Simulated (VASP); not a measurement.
Co: relaxation of cell and atoms with BLYP

Co:

```
Co
1.0
     2.50188    0.00000    0.00000
    -1.25094    2.16670    0.00000
     0.00000    0.00000    8.17115
Co
4
Direct
  0.00000 0.00000 0.00000
  0.00000 0.00000 0.50000
  0.33333 0.66667 0.25000
  0.66667 0.33333 0.75000
```

* Program: VASP 6.6.1
* Task: relaxation of cell and atoms
* Functional: BLYP
* Potentials or basis: VASP PAW PBE potentials, release 64 (Co)
* Cutoff: 600 eV
* k mesh: 14 × 14 × 4
* Occupations: fermi-dirac, width 0.1 eV
* Spin: no spin polarisation
* Dipole correction: no
* Further INCAR settings: ALGO = Normal; EDIFF = 1e-06; IBRION = 2; EDIFFG = -0.01; NSW = 80; ISIF = 3

```
Relaxed volume                         : 10.80 Å³/atom
Relaxed cell                           : a = 2.484 Å, b = 2.484 Å, c = 8.085 Å, α = 90.00°, β = 90.00°, γ = 120.00°
Space group after relaxing (to 0.05 Å) : P6_3/mmc (No. 194)
Energy gained by relaxing              : 4.4 meV/atom
Ionic steps                            : 5
Pressure after relaxing                : 0.1 GPa
```

Stress tensor (GPa, compression positive):
```
0.11 0.00 0.00
0.00 0.11 0.00
0.00 0.00 0.00
```

The path:
```
step  energy change (eV)  largest force (eV/Å)  pressure (GPa)  volume (Å³)
   1              0.0000                0.0000           -5.07        44.29
   2              0.0031                0.0000            6.09        42.09
   3             -0.0177                0.0000           -0.05        43.21
   4             -0.0177                0.0000            0.07        43.19
   5             -0.0178                0.0000            0.08        43.20
```

Final structure:
```cif
data_structure
_symmetry_space_group_name_H-M 'P 1'
_symmetry_Int_Tables_number 1
_cell_length_a 2.4838
_cell_length_b 2.4838
_cell_length_c 8.0853
_cell_angle_alpha 90.000
_cell_angle_beta 90.000
_cell_angle_gamma 120.000
_cell_volume 43.20
loop_
_atom_site_label
_atom_site_type_symbol
_atom_site_fract_x
_atom_site_fract_y
_atom_site_fract_z
_atom_site_occupancy
Co1 Co 0.00000 0.00000 0.00000 1
Co2 Co 0.00000 0.00000 0.50000 1
Co3 Co 0.33333 0.66667 0.25000 1
Co4 Co 0.66667 0.33333 0.75000 1
```

Levels at points of the mesh, in eV from the Fermi level:
```
           k point  band 14  band 15  band 16  band 17  band 18  band 19  band 20  band 21  band 22
(0.00, 0.00, 0.00)    -1.51    -1.51    -0.81    -0.81    -0.45    -0.45    -0.19    -0.19     0.20
(0.50, 0.00, 0.00)     0.28     0.30     0.34     0.36     0.45     0.46     0.48     0.75     1.82
(0.00, 0.00, 0.50)    -1.66    -1.34    -1.34    -0.63    -0.63    -0.63    -0.63     0.06     0.06
(0.50, 0.00, 0.50)    -0.73    -0.05    -0.05     0.32     0.32     0.44     0.44     1.95     1.95
```

Wall time 5.5 min on 1 thread of Intel Xeon 6975P-C, on a shared host, peak memory 0.22 GiB.

Caveat: the bands computed are all filled at some k points, so no gap is given; the PAW data sets were made with another functional, which shifts forces and pressure a little; the run has no spin polarisation. Spin polarisation is off, so any magnetic state and its effect on volume and gap are missing.

Checking the settings:

The output of the VASP run above holds a warning:

```
Your highest band is occupied at some k-points! Unless you are
performing a calculation for an insulator or semiconductor, without
unoccupied bands, you have included TOO FEW BANDS!! Please increase
the parameter NBANDS in file INCAR to ensure that the highest band
is unoccupied at all k-points. It is always recommended to include
a few unoccupied bands to accelerate the convergence of
molecular-dynamics runs (even for insulators or semiconductors),
since the presence of unoccupied bands improves wavefunction
prediction and helps to suppress 'band-crossings'.
```

With 22 bands the highest one wasn't always empty. A run without an empty band can't tell whether further states should be occupied, and if they should, its results are off.

The run was repeated with this line in the INCAR, and nothing else changed:

```
NBANDS = 31
```

The warning no longer appears.

|  | first run | second run |
| --- | --- | --- |
| relaxed volume per atom (Å³) | 10.80 | 10.80 |
| relaxed length of the first cell vector (Å) | 2.484 | 2.484 |
| relaxed length of the third cell vector (Å) | 8.085 | 8.086 |

Here the values hardly move, which could only be known by checking.

Both runs used VASP 6.6.1, the later one in a build with local bug fixes. The second took 225 s on one core of an Intel Xeon 6975P-C, on a shared host.

The calculation was started with:

```sh
cat potpaw_PBE.64/Co/POTCAR > POTCAR
mpirun -np 1 vasp_std > vasp.out
```
